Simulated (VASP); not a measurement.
# BiClO: GW quasiparticle gap, part 4 of 4

Aim: the quasiparticle gap of BiClO, and what it costs to get it. The cell has space group P4/nmm. The start is a cell from a database of measured crystal structures.

VASP 6.6.1, plane waves and PAW; the level of theory is named at each step.

So far, gap on the k-mesh (eV): step 2 (ground state) 2.68. Also quasiparticle gap on the mesh (eV): step 4 (evGW0) 4.76.

### Step 6. Another starting point

This step: HSE06; plane waves and PAW (Bi_d_GW, Cl_GW, O_GW) (VASP 6.6.1).

To see how much the result owes to its start, the ground state is made again with HSE06. A small SIGMA keeps every occupation at zero or full.

Contents of INCAR:

```
SYSTEM = BiClO
PREC = Accurate
ENCUT = 440
EDIFF = 1E-08
NELM = 100
ISMEAR = 0
SIGMA = 0.01
LREAL = .FALSE.
ALGO = Normal
LHFCALC = .TRUE.
AEXX = 0.25
GGA = PE
HFSCREEN = 0.2
LASPH = .TRUE.
NBANDS = 37
PRECFOCK = Fast
LORBIT = 11
LWAVE = .TRUE.
LCHARG = .FALSE.
KPAR = 4
```

Contents of POSCAR:

```
BiClO
1.0
    3.8855100000      0.0000000000      0.0000000000
    0.0000000000      3.8855100000      0.0000000000
    0.0000000000      0.0000000000      7.3489000000
Bi Cl O
2 2 2
Direct
    0.5000000000      0.0000000000      0.3290400000
    0.0000000000      0.5000000000      0.6709600000
    0.0000000000      0.5000000000      0.1472000000
    0.5000000000      0.0000000000      0.8528000000
    0.0000000000      0.0000000000      0.5000000000
    0.5000000000      0.5000000000      0.5000000000
```

Contents of KPOINTS:

```
Automatic mesh
0
Gamma
4 4 3
0 0 0
```

Potentials, in the order of the species: Bi_d_GW, Cl_GW and O_GW (LDA family, release 64).

The WAVECAR or CHGCAR of an earlier step is read.

Run with:

```sh
$ mpirun -np 16 vasp_std
```

The program printed:

```text
[banner, memory and clock lines left out]
running   16 mpi-ranks, on    1 nodes
 distrk:  each k-point on    4 cores,    4 groups
 distr:  one band on    1 cores,    4 groups

 POSCAR found type information on POSCAR BiClO
 POSCAR found :  3 types and       6 ions
 [... a notice as in an earlier step ...]

|                                                                             |
|               ----> ADVICE to this user running VASP <----                  |
|                                                                             |
|     You enforced a specific xc type in the INCAR file but a different       |
|     [... a line on the potential file left out ...]
|     I HOPE YOU KNOW WHAT YOU ARE DOING!                                     |
|                                                                             |

 LDA part: xc-table for (Slater+PW92), standard interpolation
 [... a notice as in an earlier step ...]

 found WAVECAR, reading the header
  number of bands has changed, file:    37 present:    40
  trying to continue reading WAVECAR, but it might fail
 POSCAR, INCAR and KPOINTS ok, starting setup
 FFT: planning ... GRIDC
 FFT: planning ... GRID_SOFT
 FFT: planning ... GRID
 reading WAVECAR
 random initialization beyond band           37
 the WAVECAR file was read successfully
 initial charge from wavefunction
 entering main loop
       N       E                     dE             d eps       ncg     rms          rms(c)
DAV:   1    -0.360927720330E+02   -0.36093E+02   -0.29873E+00  1032   0.266E+01    0.207E+00
DAV:   2    -0.360620860360E+02    0.30686E-01   -0.26651E-01  1408   0.585E+00    0.126E+00
DAV:   3    -0.360392145366E+02    0.22871E-01   -0.64041E-02  1456   0.296E+00    0.785E-01
DAV:   4    -0.360354834406E+02    0.37311E-02   -0.11770E-02  1320   0.177E+00    0.465E-01
DAV:   5    -0.360346675974E+02    0.81584E-03   -0.39065E-03  1680   0.892E-01    0.251E-01
DAV:   6    -0.360343646982E+02    0.30290E-03   -0.29219E-04  1432   0.221E-01    0.138E-01
DAV:   7    -0.360342554127E+02    0.10929E-03   -0.13170E-04  1360   0.120E-01    0.798E-02
DAV:   8    -0.360342302871E+02    0.25126E-04   -0.39848E-05  1376   0.782E-02    0.471E-02
DAV:   9    -0.360342210402E+02    0.92470E-05   -0.97885E-06  1576   0.440E-02    0.275E-02
DAV:  10    -0.360342185523E+02    0.24879E-05   -0.29482E-06  1480   0.172E-02    0.161E-02
DAV:  11    -0.360342176802E+02    0.87210E-06   -0.68638E-07  1400   0.879E-03    0.979E-03
DAV:  12    -0.360342173679E+02    0.31231E-06   -0.27349E-07  1408   0.528E-03    0.603E-03
DAV:  13    -0.360342172300E+02    0.13789E-06   -0.83913E-08  1216   0.367E-03    0.365E-03
DAV:  14    -0.360342171593E+02    0.70690E-07   -0.33253E-08  1016   0.208E-03    0.219E-03
DAV:  15    -0.360342170961E+02    0.63138E-07   -0.17397E-08   936   0.124E-03    0.131E-03
DAV:  16    -0.360342170884E+02    0.77735E-08   -0.68494E-09   704   0.109E-03
   1 F= -.36034217E+02 E0= -.36034217E+02  d E =0.000000E+00
 writing wavefunctions
```

Elapsed: 11 min, on 16 MPI ranks of AMD EPYC 7R43, shared host; peak memory 4.2 GiB; 2.9 h of CPU time.

Parts of OUTCAR (step 6):

```text
   k-points           NKPTS =     12   k-points in BZ     NKDIM =     48   number of bands    NBANDS=     40

   NELECT =      60.0000    total number of electrons

  exchange ACFDT corr.  =         0.00000000  see jH, gK, PRB 81, 115126

 E-fermi :   2.1484

 k-point     1 :       0.0000    0.0000    0.0000
  band No.  band energies     occupation
    ...
     26       0.1334      2.00000
     27       0.5477      2.00000
     28       0.5477      2.00000
     29       0.6704      2.00000
     30       1.0301      2.00000
     31       6.0274      0.00000
     32       6.7319      0.00000
     33       8.3861      0.00000
     34       8.3861      0.00000
     35      10.2914      0.00000
    ...

 POSITION                                       TOTAL-FORCE (eV/Angst)
 -----------------------------------------------------------------------------------
      1.94276      0.00000      2.41808         0.000000     -0.000000      0.237360
      0.00000      1.94276      4.93082        -0.000000      0.000000     -0.237360
      0.00000      1.94276      1.08176         0.000000      0.000000      0.085454
      1.94276      0.00000      6.26714        -0.000000     -0.000000     -0.085454
      0.00000      0.00000      3.67445        -0.000000      0.000000     -0.000000
      1.94276      1.94276      3.67445        -0.000000     -0.000000     -0.000000
 -----------------------------------------------------------------------------------
    total drift:                               -0.000001      0.000001      0.000012

  FREE ENERGIE OF THE ION-ELECTRON SYSTEM (eV)
  ---------------------------------------------------
  free  energy   TOTEN  =       -36.0342170884 eV

  energy  without entropy=      -36.0342170884  energy(sigma->0) =      -36.03421709

[... 8 parts as in an earlier step ...]

[... 8 further parts left out ...]
```

The k-mesh is coarse for exact exchange; levels may shift by about 0.1 eV on a finer one. The PAW data sets were made with LDA, a small mismatch for this functional.

This step gave:

```yaml
free_energy_toten: -36.03 eV
fermi_energy: 2.148 eV
gap_on_the_k_mesh: 3.851 eV
least_direct_gap_on_the_k_mesh: 4.298 eV
```

### Step 7. Empty bands

ALGO = Exact makes the empty bands from the converged ground state in one step. LOPTICS writes the k-derivatives of the orbitals (WAVEDER), which give the long-wavelength limit of the screening.

Contents of INCAR:

```
SYSTEM = BiClO
PREC = Accurate
ENCUT = 440
ISMEAR = 0
SIGMA = 0.01
LREAL = .FALSE.
LHFCALC = .TRUE.
AEXX = 0.25
GGA = PE
HFSCREEN = 0.2
LASPH = .TRUE.
NBANDS = 560
PRECFOCK = Fast
ALGO = Exact
NELM = 1
LWAVE = .TRUE.
LCHARG = .FALSE.
LOPTICS = .TRUE.
NEDOS = 1000
CSHIFT = 0.1
```

POSCAR is that of step 6.

KPOINTS is that of step 6.

The WAVECAR or CHGCAR of an earlier step is read.

Run with:

```sh
$ mpirun -np 16 vasp_std
```

The program printed:

```text
[banner, memory and clock lines left out]
running   16 mpi-ranks, on    1 nodes
[...]
[... a notice as in an earlier step ...]

 [... a notice as in an earlier step ...]

 LDA part: xc-table for (Slater+PW92), standard interpolation
 found WAVECAR, reading the header
  number of bands has changed, file:    40 present:   560
  trying to continue reading WAVECAR, but it might fail
 POSCAR, INCAR and KPOINTS ok, starting setup
[...]
reading WAVECAR
 random initialization beyond band           40
 the WAVECAR file was read successfully
 initial charge from wavefunction
 entering main loop
       N       E                     dE             d eps       ncg     rms          rms(c)
```

Run time: 26 min. Hardware: 16 MPI ranks.

The run was cut off at its time limit.

More ranks or a longer limit might have been enough; this was not tried.

### Step 8. Results

```
evGW0 on LDA, 560 bands, ENCUTGW 170 eV, NOMEGA 48, mesh 4×4×3 : 2.682 → 4.756 eV
```

In words: evGW0 gives a quasiparticle gap of 4.756 eV on the mesh, 2.07 eV over the LDA gap on the same mesh. On this mesh the starting valence top lies at (0.5, 0, 0.333) and the conduction bottom at (0, 0, 0.333), so the starting gap is indirect. In evGW0 the first pass, which is the one-shot result, gives 4.513 eV and pass 4 gives 4.756 eV; the last pass changed the gap by +4 meV, so the loop is converged. Bands, response cutoff and mesh weren't tested for convergence, and band edges off the mesh aren't seen. The empty bands run ended without a result (timeout). With Bi_d_GW the G0W0 gap depends strongly on the data set, and sets that hold fewer semicore states can leave it several tenths of an eV too wide. In Bi_d_GW the d shell is in the valence without all the semicore s and p states of the same shell; those stay frozen in the core, and how far that moves the GW gap wasn't tested here. Spin-orbit coupling is left out; with Bi in the cell it can split or shift band edges, by an amount that depends on which atoms form them and isn't tested here, and in small-gap compounds of such heavy atoms it can invert the bands. At HSE06 the same positions carry forces of up to 0.24 eV/Å. The given cell is kept, although it stands at -4.2 GPa at LDA and ENCUT = 440 eV, which holds the mismatch of the given cell with this functional, any error of the entry itself and any basis-set error. VASP warned that the automatic setting of its frequency mesh failed, and advised more k points, in all GW runs. Those values are in doubt. Not tabulated here, as repeats of values shown or as unfit to read for their mesh, reference level or band range: eps2 curves (empty bands); eps1 curves and static values (empty bands).

### Correction: the frequency grid was too coarse

The run discussed here is from an earlier part, so its input isn't shown above.

The log of the evGW0 run holds a warning that should have been acted on:

```text
 -----------------------------------------------------------------------------
|                                                                             |
|           W    W    AA    RRRRR   N    N  II  N    N   GGGG   !!!           |
|           W    W   A  A   R    R  NN   N  II  NN   N  G    G  !!!           |
|           W    W  A    A  R    R  N N  N  II  N N  N  G       !!!           |
|           W WW W  AAAAAA  RRRRR   N  N N  II  N  N N  G  GGG   !            |
|           WW  WW  A    A  R   R   N   NN  II  N   NN  G    G                |
|           W    W  A    A  R    R  N    N  II  N    N   GGGG   !!!           |
|                                                                             |
|     Automatic setting of frequency mesh for GW failed. Frequency mesh       |
|     properly not suitable for determining QP energies. Consider             |
|     increasing number of kpoints.                                           |
|                                                                             |
 -----------------------------------------------------------------------------
```

The input set NOMEGA = 48 and nothing else about the grid, which reaches 341 eV with a spacing of 2.10 eV near 10 eV. Its first step, 2.18 eV, is too large beside a starting gap of 2.68 eV. The warning suggests more k points, but the grid itself can be refined on the same mesh. Unless CSHIFT is set, fewer frequencies also mean a wider broadening of the response, and a wide broadening shifts the quasiparticle levels.

The cure is more frequencies, with the end of the grid's dense part (OMEGAMAX) set by hand. CSHIFT is fixed as well, or the broadening would change with every grid. After a fresh ground state and empty bands, the GW step runs with these changes:

```diff
-NOMEGA = 48
+NOMEGA = 384
+MAXMEM = 1400
+OMEGAMAX = 30
+CSHIFT = 0.2
```

MAXMEM only caps each rank's memory. Started by `mpirun -np 28 vasp_std`, it gives these band edges in OUTCAR:

```text
 k-point   3 :       0.5000    0.0000    0.0000
  band No. old QP-enery  QP-energies   sigma(KS)   T+V_ion+V_H  V^pw_x(r,r')   Z            occupation Imag(sigma)
    ...
     30       1.5726       1.5674     -17.1050      18.6708     -19.5146       0.7594       2.0000       0.0361
    ...
 k-point   7 :       0.0000    0.0000    0.3333
  band No. old QP-enery  QP-energies   sigma(KS)   T+V_ion+V_H  V^pw_x(r,r')   Z            occupation Imag(sigma)
    ...
     31       5.5796       5.5799     -11.5615      17.1414      -7.9603       0.8133       0.0000      -0.0333
```

One finer run alone wouldn't show convergence, so it is part of a series:

| run | NOMEGA | OMEGAMAX (eV) | CSHIFT (eV) | spacing near 10 eV (eV) | grid warning | gap (eV) | wall time |
| --- | --- | --- | --- | --- | --- | --- | --- |
| first run | 48 | default | default | 2.10 | yes | 4.756 | 55 min |
| the same again | 48 | default | default | 2.10 | yes | 4.758 | 37 min |
| test | 192 | 30 | 0.4 | 0.31 | no | 4.029 | 49 min |
| test | 192 | 30 | 0.2 | 0.31 | no | 4.011 | 47 min |
| rerun | 384 | 30 | 0.2 | 0.15 | no | 4.013 | 65 min |

Doubling the grid from 192 to 384 points moves the gap by 1 meV, and the warning is gone. Halving the broadening from 0.4 to 0.2 eV moves it by 18 meV. The rerun is thus converged in the frequency integration to about 0.02 eV. Differences are taken before rounding. The first run was on 16 MPI ranks of AMD EPYC 7R43 (Zen 3), shared host. The new runs used another build of VASP 6.6.1, on 28 MPI ranks of AMD EPYC (Zen 3) in a virtual machine, shared host.

The quasiparticle gap on this mesh is 4.01 eV, not 4.76 eV: the first grid put it 0.74 eV (19 %) too high. The GW correction to the starting gap is +1.33 eV in place of +2.07 eV. Any other number above that rests on the quasiparticle levels is still that of the coarse grid. The reruns keep the bands, response cutoff and k mesh of the first, so they say nothing about convergence in those.

[Lines on the potential files, build, host, timing and source positions are cut from VASP's logs without a mark.]

[Logs are printed without paths, hosts, clocks, repeated set-up lines and the standing remarks that a program may print on its own settings, such as how far it seeks lower states.]

[Hosts, paths, dates, database ids (printed as entryN), source tags and the programs' standing remarks are cut or masked in the printed files.]

[Pressures printed for these runs are not shown converged in the cutoff: they can be off by several GPa and have the wrong sign.]

[In band tables of VASP the shares of atoms and orbitals are scaled to a sum of 1 inside the atoms' spheres.]
